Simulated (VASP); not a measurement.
Input of a VASP 6.6.1 run:

The input INCAR:

```
ALGO = Normal
DIPOL = 0.5 0.5 0.512
EDIFF = 1E-7
EDIFFG = -0.005
ENCUT = 500
GGA = PE
GGA_COMPAT = F
IBRION = 2
IDIPOL = 3
ISIF = 3
ISMEAR = -1
LASPH = T
LCHARG = F
LDIPOL = T
LREAL = F
LWAVE = F
NELM = 120
NELMDL = -8
NELMIN = 4
NSW = 80
PREC = Accurate
SIGMA = 0.02
```

KPOINTS

```
k-points
0
Gamma
  6 6 1
```

POSCAR

```
SnGe
1.0
    4.2135547168      0.0000000000      0.0000000000
   -2.1067773584      3.6490454250      0.0000000000
    0.0000000000      0.0000000000     16.0000000000
Sn Ge
1 1
Direct
    0.3333333333      0.6666666667      0.5000000000
    0.6666666667      0.3333333333      0.5250000000
```

Potentials or basis: VASP PAW PBE potentials, release 64 (Sn_d, Ge_d).

Launch:

```console
$ cat potpaw_PBE.64/Sn_d/POTCAR potpaw_PBE.64/Ge_d/POTCAR > POTCAR
$ mpirun -np 1 vasp_std > vasp.out
```

(1) Estimate the relaxed cell.

(2) Predict the band gap on the k mesh.

(3) What does it give for the space group after relaxing (to 0.1 Å)?

## Answers

(1) a = 4.362 Å, b = 4.362 Å, c = 10.992 Å, α = 90.00°, β = 90.00°, γ = 120.00°.

(2) 0.19 eV.

(3) P3m1 (No. 156).

Caveat: semilocal functionals underestimate gaps, and a narrow one can read as zero; spin-orbit coupling is left out, which moves the levels of the heavy elements.

Run time: the PBE cell relaxation behind this (2 atoms in its input) needed 30 min of wall time on one MPI rank of Intel Xeon Platinum 8259CL (Skylake/Cascade Lake). The host was shared with other jobs, which can slow a run.

Refining the calculation:

A setting needs another look in the VASP run above. ISIF = 3 relaxes the whole cell, including the vector across the vacuum. That length has no physical value to relax to, so the relaxed volume means nothing, and if the vacuum shrinks the periodic images begin to interact. Only the in-plane vectors should relax.

The run was repeated with this line in the INCAR, and nothing else changed:

```
LATTICE_CONSTRAINTS = .TRUE. .TRUE. .FALSE.
```

|  | first run | second run |
| --- | --- | --- |
| length of the vector across the vacuum (Å) | 10.992 | 16.000 |
| relaxed length of the first cell vector (Å) | 4.362 | 4.361 |
| relaxed length of the second cell vector (Å) | 4.362 | 4.361 |
| gap on the k mesh (eV) | 0.19 | 0.19 |

The first run's third vector and volume are artefacts of the relaxation. The in-plane vectors agree to 0.002 Å, so those stand.

Both runs used VASP 6.6.1, the later one in a build with local bug fixes that don't change this comparison. The second took 5.4 min on one core of an Intel Xeon 6975P-C, on a shared host.
